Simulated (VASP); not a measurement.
# HfO2: melt and quench, part 8 of 8

Wanted: a disordered model of HfO2 and its electronic states. The start is a cell from a database of measured crystal structures.

VASP 6.6.1; PBEsol; plane waves and PAW (Hf, O).

So far, mean temperature over the second half (K): step 4 (molecular dynamics, ensemble rescale, TEBEG 3000) 3006; step 5 (molecular dynamics, ensemble langevin, TEBEG 3000) 1499; step 6 (molecular dynamics, ensemble nose, TEBEG 300) 123.

**9. Density of states of the quenched cell**

A static run gives the electronic states of the quenched cell.

File INCAR:

```
SYSTEM = HfO2
PREC = Normal
ENCUT = 400
EDIFF = 1E-05
NELM = 120
ISMEAR = 0
SIGMA = 0.1
LREAL = Auto
ALGO = Fast
GGA = PS
LORBIT = 11
LWAVE = .FALSE.
LCHARG = .TRUE.
LELF = .TRUE.
NEDOS = 1500
```

File POSCAR:

```
HfO2
1.0
    0.0000000000      5.2117569200      5.2117569200
    5.2117569200      0.0000000000      5.2117569200
    7.8176353700      7.8176353700      0.0000000000
Hf O
12 24
Direct
    0.0376159076      0.9596993173      0.9980388578
    0.0277938606      0.9347961352      0.3455449567
    0.0449490221      0.9493824743      0.6636622169
    0.0198568378      0.4515396565      0.0052318298
    0.0525281481      0.4579342236      0.3318623375
    0.0251400372      0.4404178485      0.6695329788
    0.5484127011      0.9508063422      0.9992439610
    0.5167368503      0.9417233758      0.3376231234
    0.5372291884      0.9590123395      0.6686031630
    0.5382644775      0.4346155438      0.0079762828
    0.5432247700      0.4596825141      0.3265280082
    0.5285967753      0.4449858719      0.6727090067
    0.3930305050      0.2910620645      0.2982050124
    0.3537202721      0.2947223087      0.6571132980
    0.3560736912      0.2876008908      0.9893523578
    0.4102508830      0.8592889741      0.2335992314
    0.4043974568      0.9081243417      0.5693327906
    0.3968467303      0.9132500570      0.9026593424
    0.8944444775      0.4300942916      0.2373383464
    0.9045665452      0.3760113075      0.5663444112
    0.9150740796      0.3669896384      0.9037357635
    0.8460914990      0.7906099162      0.3307999142
    0.8787336778      0.7881495476      0.6381827657
    0.8791739145      0.7935790500      0.9772206883
    0.0483434419      0.0908650728      0.1301054066
    0.1257036656      0.0594301167      0.4343719517
    0.0836371774      0.0783741027      0.7773289227
    0.2023989793      0.6269142544      0.1005921207
    0.1839433428      0.5929003506      0.4252731543
    0.1885335418      0.6170191241      0.7700475359
    0.6807773604      0.0964636854      0.0952558950
    0.6973646824      0.1315455106      0.4400559462
    0.6933264133      0.1073049246      0.7601364168
    0.6245542538      0.5639165092      0.0979751152
    0.5452250980      0.5931790108      0.4584186214
    0.5983204653      0.5654778873      0.7821703788
```

File KPOINTS:

```
Automatic mesh
0
Gamma
1 1 1
0 0 0
```

Potentials, in the order of the species: Hf and O (PBE family, release 64).

The run is started by

```console
> mpirun -np 4 vasp_gam
```

The program printed:

```text
[banner, memory and clock lines left out]
running    4 mpi-ranks, on    1 nodes
 distrk:  each k-point on    4 cores,    1 groups
 distr:  one band on    1 cores,    4 groups

 POSCAR found type information on POSCAR HfO
 POSCAR found :  2 types and      36 ions
 [... a notice as in an earlier step ...]

 LDA part: xc-table for (Slater+PW92), standard interpolation
 POSCAR, INCAR and KPOINTS ok, starting setup
 FFT: planning ... GRIDC
 FFT: planning ... GRID_SOFT
 FFT: planning ... GRID
 WAVECAR not read
 entering main loop
       N       E                     dE             d eps       ncg     rms          rms(c)
DAV:   1     0.143207929130E+04    0.14321E+04   -0.95907E+04   232   0.131E+03
DAV:   2    -0.300155317599E+03   -0.17322E+04   -0.16669E+04   316   0.332E+02
DAV:   3    -0.437557315881E+03   -0.13740E+03   -0.13663E+03   272   0.103E+02
DAV:   4    -0.440547319564E+03   -0.29900E+01   -0.29800E+01   272   0.164E+01
DAV:   5    -0.440624596200E+03   -0.77277E-01   -0.77167E-01   272   0.230E+00    0.799E+01
RMM:   6    -0.377577504257E+03    0.63047E+02   -0.29166E+02   251   0.413E+01    0.446E+01
RMM:   7    -0.378983744475E+03   -0.14062E+01   -0.57549E+01   292   0.140E+01    0.146E+01
RMM:   8    -0.378020570688E+03    0.96317E+00   -0.69568E+00   269   0.725E+00    0.390E+00
RMM:   9    -0.378064392517E+03   -0.43822E-01   -0.13383E+00   285   0.282E+00    0.108E+00
RMM:  10    -0.378108787276E+03   -0.44395E-01   -0.61307E-01   303   0.153E+00    0.118E+00
RMM:  11    -0.378090193682E+03    0.18594E-01   -0.13447E-01   272   0.903E-01    0.192E-01
RMM:  12    -0.378091969359E+03   -0.17757E-02   -0.22645E-02   295   0.325E-01    0.173E-01
RMM:  13    -0.378091824500E+03    0.14486E-03   -0.30168E-03   296   0.118E-01    0.134E-01
RMM:  14    -0.378091740820E+03    0.83681E-04   -0.10910E-03   279   0.727E-02    0.182E-02
RMM:  15    -0.378091763005E+03   -0.22185E-04   -0.21575E-04   282   0.291E-02    0.120E-02
RMM:  16    -0.378091763911E+03   -0.90557E-06   -0.32085E-05   199   0.114E-02
   1 F= -.37809176E+03 E0= -.37809176E+03  d E =-.321699E-10
```

Elapsed: 14 s, on 4 MPI ranks of AMD EPYC 7R43, shared host; peak memory 0.5 GiB.

From OUTCAR (step 9):

```text
   k-points           NKPTS =      1   k-points in BZ     NKDIM =      1   number of bands    NBANDS=    116

   NELECT =     192.0000    total number of electrons

 E-fermi :   3.7811

 k-point     1 :       0.0000    0.0000    0.0000
  band No.  band energies     occupation
    ...
     92       2.7268      2.00000
     93       2.8212      2.00000
     94       2.8776      2.00000
     95       3.0444      2.00000
     96       3.3198      2.00000
     97       7.3566      0.00000
     98       7.3880      0.00000
     99       7.4476      0.00000
    100       7.5085      0.00000
    101       7.5434      0.00000
    ...

  Total      -61.1169431    -62.2239788    -38.1989669      0.0881625     -0.3268121      0.9924172
  in kB     -230.5677158   -234.7440813   -144.1081325      0.3325989     -1.2329204      3.7439595
  external PRESSURE =    -203.1399765 kB  Pullay stress =       0.0000000 kB

 POSITION                                       TOTAL-FORCE (eV/Angst)
 -----------------------------------------------------------------------------------
     12.80402      7.99835      5.19776         0.013847      0.004644     -0.001699
      7.57327      2.84620      5.01679        -0.012520     -0.016193      0.014676
     10.13622      5.42253      5.18221         0.003890      0.001991     -0.009513
      2.39422      0.14439      2.45680         0.000454      0.001132      0.006785
      4.98102      2.86814      2.66041        -0.009237     -0.011426      0.002789
      7.52952      5.36519      2.42637        -0.004792      0.006201      0.001736
     12.76710     10.66992      7.81357        -0.004782     -0.001767     -0.005217
      7.54745      5.33252      7.60114         0.004942      0.003123     -0.008437
     10.22503      8.02680      7.79805         0.000135      0.002302     -0.000087
      2.32747      2.86766      5.07041         0.006342     -0.010386      0.007841
      4.94843      5.38383      5.22691         0.000577      0.014227     -0.008883
      7.57815      8.01391      5.07408        -0.016571      0.007379      0.003183
      3.84820      4.37964      3.56532         0.004127      0.006852     -0.000387
      6.67309      6.98058      3.37953         0.005949      0.001873     -0.001248
      9.23330      9.59017      3.35468        -0.011300      0.001158      0.008907
      6.30460      3.96432      6.61653        -0.004181      0.001285      0.000229
      9.18376      6.55846      6.84054         0.017792     -0.000163      0.006481
     11.81630      9.12493      6.82791        -0.008159      0.002206     -0.000606
      4.09697      6.51705      6.90317        -0.003445      0.000994      0.007030
      6.38715      9.14186      6.67406         0.000195     -0.003549     -0.008330
      8.97774     11.83422      6.68180         0.002965     -0.006006      0.005283
      6.70654      6.99570      8.53009        -0.001371     -0.000682      0.003684
      9.09672      9.56883      8.68739        -0.004542      0.002228     -0.000805
     11.77550     12.22160      8.71798         0.005584     -0.000228     -0.000877
[...]
-----------------------------------------------------------------------------------
    total drift:                               -0.037358     -0.001987     -0.040411

  FREE ENERGIE OF THE ION-ELECTRON SYSTEM (eV)
  ---------------------------------------------------
  free  energy   TOTEN  =      -378.0917639107 eV

  energy  without entropy=     -378.0917639107  energy(sigma->0) =     -378.09176391

[... 4 parts as in an earlier step ...]

[... 7 further parts left out ...]
```

Numbers from this step:

| Property | Result |
| --- | --- |
| electronic cycles | 16 |
| Fermi energy | 3.781 eV |

The density of states has structure finer than the step of the table below, so its rows give means over 0.5 eV, whole bins alone (the curve runs from -12.0 to 6.71 eV). Peaks (eV: height): total -4.41: 42.0, -3.87: 41.9, -1.44: 41.2, -0.95: 43.8; Hf s -5.25: 4.34, -4.47: 2.26, -3.83: 1.46, -3.01: 1.65; Hf p -3.83: 1.89, -3.08: 4.06, -2.40: 1.98, -1.76: 2.62; Hf d -4.35: 11.9, 4.15: 25.2, 4.83: 23.3, 5.31: 26.2; O s -4.47: 0.208, -2.40: 0.459, 4.29: 0.396, 5.16: 1.15.

Density of states against energy, zero at the valence-band top; means over each step; values in states/eV/cell:

| energy (eV) | total | Hf s | Hf p | Hf d | O s | O p |
| --- | --- | --- | --- | --- | --- | --- |
| -6.0 | 0 | 0 | 0 | 0 | 0 | 0 |
| -5.5 | 5.93 | 0.791 | 0.0622 | 0.975 | 0.0376 | 2.60 |
| -5.0 | 14.7 | 1.94 | 0.301 | 2.16 | 0.0776 | 6.43 |
| -4.5 | 26.5 | 1.19 | 0.788 | 7.12 | 0.128 | 12.9 |
| -4.0 | 31.6 | 1.01 | 1.31 | 8.01 | 0.119 | 15.9 |
| -3.5 | 31.0 | 1.05 | 2.06 | 5.99 | 0.109 | 16.5 |
| -3.0 | 26.8 | 1.10 | 2.56 | 2.59 | 0.177 | 15.3 |
| -2.5 | 25.9 | 0.831 | 1.39 | 3.54 | 0.339 | 15.2 |
| -2.0 | 32.7 | 0.310 | 1.95 | 4.45 | 0.123 | 20.5 |
| -1.5 | 33.1 | 0.315 | 1.68 | 3.88 | 0.0679 | 21.6 |
| -1.0 | 33.7 | 0.471 | 0.999 | 2.76 | 0.0715 | 22.7 |
| -0.5 | 20.1 | 0.0849 | 0.351 | 0.790 | 0.0386 | 14.4 |
| 0.0 | 5.68 | 0.0119 | 0.0816 | 0.129 | 0.00816 | 4.27 |
| 0.5 | 0.00198 | 0 | 1.1e-5 | 0 | 0 | 0.00145 |
| 1.0 | 0 | 0 | 0 | 0 | 0 | 0 |
| 1.5 | 0 | 0 | 0 | 0 | 0 | 0 |
| 2.0 | 0 | 0 | 0 | 0 | 0 | 0 |
| 2.5 | 0 | 0 | 0 | 0 | 0 | 0 |
| 3.0 | 0 | 0 | 0 | 0 | 0 | 0 |
| 3.5 | 1.5e-4 | 0 | 0 | 8.7e-5 | 0 | 0 |
| 4.0 | 17.7 | 0.390 | 0.315 | 12.4 | 0.0923 | 1.12 |
| 4.5 | 15.1 | 0.293 | 0.191 | 10.7 | 0.167 | 1.24 |
| 5.0 | 29.7 | 0.815 | 0.387 | 20.5 | 0.676 | 2.59 |
| 5.5 | 17.5 | 0.265 | 0.315 | 12.8 | 0.338 | 1.47 |
| 6.0 | 0.00962 | 7.5e-5 | 1.3e-4 | 0.00697 | 1.6e-4 | 7.8e-4 |

ELF in the ac plane at fractional y = 0.935, with atoms of Hf and O within 0.2 Å of it. It is the smooth field of the valence electrons, not physical close to the nuclei.

Ten even steps from '_' (0.00) to '@' (0.83), each cell a mean:
```
________--##@@@@@@**::______..==####**--..
________::##@@%%%%@@##::______::++####++::
..----::..==%%%%**%%@@++........::==++--..
::++####==..--%%@@@@@@**::..====::........
::++##%%##--..::**%%%%++....--++++--..____
__::++##**==..__..::::..____..--====::____
____..::::....________________........____
________..::----::__________..::--::..____
________--**%%@@%%##--______..==**##++--..
________::##@@@@%%@@%%::______::++####++::
..::==--..--%%@@##%%@@**..__......--++==::
..++##%%++::::##@@@@@@##::__::::::........
..++%%@@%%**::::++%%%%**::__..::--::..____
__::**%%%%%%++..__..--::______........____
____::--++==--..____________::::::..______
________........__________..==****++::..__
________::==****++--________--**%%%%++::__
....____::##@@@@@@%%==______..--**##++--..
--++==::..==%%@@@@@@##::....::....::--....
--**##**::..++@@@@@@%%==..::++==::..____..
::++####==....==##%%##==..::++****--..____
__..--==--..____..::--..__..::======..____
________....________________..........____
________..--====::..________..------::..__
```
Columns run along a (7.4 Å), rows up along c (11.1 Å). Atoms in or near the plane, at fractional coordinates: Hf at (0.04, 0.00), Hf at (0.03, 0.35), Hf at (0.04, 0.66), Hf at (0.55, 0.00), Hf at (0.52, 0.34), Hf at (0.54, 0.67), O at (0.40, 0.57), O at (0.40, 0.90).

Valence density in the ac plane at fractional y = 0.935, with atoms of Hf and O within 0.2 Å of it. It is the smooth field of the valence electrons, not physical close to the nuclei.

Values in e/Å³, 13 rows by 16 columns, each cell a mean:
```
0.2 0.2 0.2 0.3 0.8 2.3 2.4 0.8 0.2 0.2 0.1 0.2 0.4 0.5 0.4 0.2
0.2 0.3 0.3 0.2 0.4 2.1 4.9 3.0 0.7 0.2 0.2 0.2 0.2 0.2 0.2 0.2
0.2 0.4 0.5 0.3 0.1 0.2 0.5 0.7 0.4 0.2 0.1 0.2 0.3 0.2 0.1 0.1
0.2 0.2 0.2 0.2 0.1 0.1 0.1 0.2 0.2 0.2 0.1 0.1 0.2 0.2 0.2 0.2
0.2 0.1 0.2 0.2 0.5 1.0 0.9 0.4 0.2 0.2 0.1 0.2 0.3 0.4 0.3 0.2
0.2 0.2 0.2 0.2 0.6 2.7 5.4 2.9 0.6 0.2 0.1 0.2 0.2 0.4 0.3 0.2
0.2 0.4 0.7 0.5 0.2 0.4 1.2 1.4 0.6 0.2 0.1 0.1 0.2 0.2 0.1 0.1
0.2 0.3 0.5 0.5 0.3 0.2 0.2 0.2 0.2 0.1 0.1 0.1 0.1 0.2 0.2 0.2
0.1 0.2 0.2 0.2 0.2 0.2 0.2 0.2 0.2 0.2 0.2 0.3 0.4 0.3 0.2 0.2
0.2 0.2 0.2 0.2 0.5 1.4 1.6 0.6 0.2 0.2 0.2 0.2 0.3 0.4 0.3 0.2
0.3 0.4 0.3 0.2 0.2 0.9 2.0 1.4 0.4 0.2 0.2 0.2 0.2 0.1 0.1 0.1
0.2 0.2 0.2 0.2 0.1 0.1 0.2 0.4 0.3 0.2 0.2 0.3 0.3 0.2 0.1 0.1
0.2 0.2 0.1 0.1 0.2 0.2 0.2 0.2 0.2 0.2 0.2 0.2 0.2 0.2 0.2 0.2
```
Columns run along a (7.4 Å), rows up along c (11.1 Å). Atoms in or near the plane, at fractional coordinates: Hf at (0.04, 0.00), Hf at (0.03, 0.35), Hf at (0.04, 0.66), Hf at (0.55, 0.00), Hf at (0.52, 0.34), Hf at (0.54, 0.67), O at (0.40, 0.57), O at (0.40, 0.90).

**10. Results**

- stage 1 (rescale, 3000 to 3000 K): mean temperature over the second half 3006 K
- stage 2 (langevin, 3000 to 300 K): mean temperature over the second half 1499 K
- stage 3 (nose, 300 to 300 K): mean temperature over the second half 123 K

Over the second half of the last stage the temperature averages 123 K, against a target of 300 K at its end. The stage lasts 119 fs, and over its second half the mean square displacements average 0.025 Å² for Hf and 0.070 Å² for O. The atoms moved too little in the hottest stage for a melt, so the quenched cell may still be the crystal.

**Going back: too few bands for the density of states**

The density-of-states run in step 9 has 116 bands, 20 more than its electrons fill. That is enough for the energy, but a density of states only holds the bands that were computed. Where they run out the curve falls to zero, though the cell has states there, and VASP doesn't warn of that.

Below, "first run" is the density-of-states run in step 9. The reruns have more bands, on the first run's k mesh, so they test the bands alone. Changes from the first run's INCAR to the rerun's:

```diff
+NBANDS = 200
```

Started by `mpirun -np 4 vasp_gam`, the last run ends with:

```text
RMM:  13    -0.378091750233E+03    0.20536E-04   -0.66232E-04   571   0.391E-02    0.312E-02
RMM:  14    -0.378091752714E+03   -0.24807E-05   -0.15708E-04   572   0.169E-02    0.243E-02
RMM:  15    -0.378091758688E+03   -0.59739E-05   -0.62491E-05   564   0.694E-03
   1 F= -.37809176E+03 E0= -.37809176E+03  d E =-.109498E-10
```

The runs side by side (densities are for the whole cell, with energies counted from the valence-band top):

| run | bands | mean density of states from 4 to 5 eV (states/eV) | mean density of states from 5 to 6 eV (states/eV) | mean density of states from 6 to 7 eV (states/eV) | wall time |
| --- | --- | --- | --- | --- | --- |
| first run | 116 | 22.9 | 16.2 | 0.0 | 14 s on 4 ranks |
| test | 136 | 23.7 | 29.5 | 19.0 | 13 s on 4 ranks |
| test | 160 | 23.5 | 29.5 | 19.7 | 12 s on 4 ranks |
| rerun | 200 | 23.5 | 29.5 | 19.7 | 22 s on 4 ranks |

The last two rows agree within 0.1 states/eV, so the tabulated values have converged to about that. The first run was on 4 MPI ranks of AMD EPYC 7R43 (Zen 3), shared host. The later ones used another build of VASP 6.6.1, on AMD EPYC (Zen 3 and Zen 4) in virtual machines on shared hosts, so their times compare only roughly.

The mean density of states from 5 to 6 eV goes from 16.2 to 29.5 states/eV (+82.5 %) and the mean density of states from 6 to 7 eV goes from 0.0 to 19.7 states/eV. The first run has enough bands up to roughly 4.75 eV. By 7 eV it lacks about 34 states of the cell, so its fall at the top, and any peak or share read in that range, come from the number of bands.

[Lines on the potential files, build, host, timing and source positions are cut from VASP's logs without a mark.]

[Logs are printed without paths, hosts, clocks, repeated set-up lines and the standing remarks that a program may print on its own settings, such as how far it seeks lower states.]

[Hosts, paths, dates, database ids (printed as entryN), source tags and the programs' standing remarks are cut or masked in the printed files.]

[Runs that stopped without an error message from VASP are left out.]
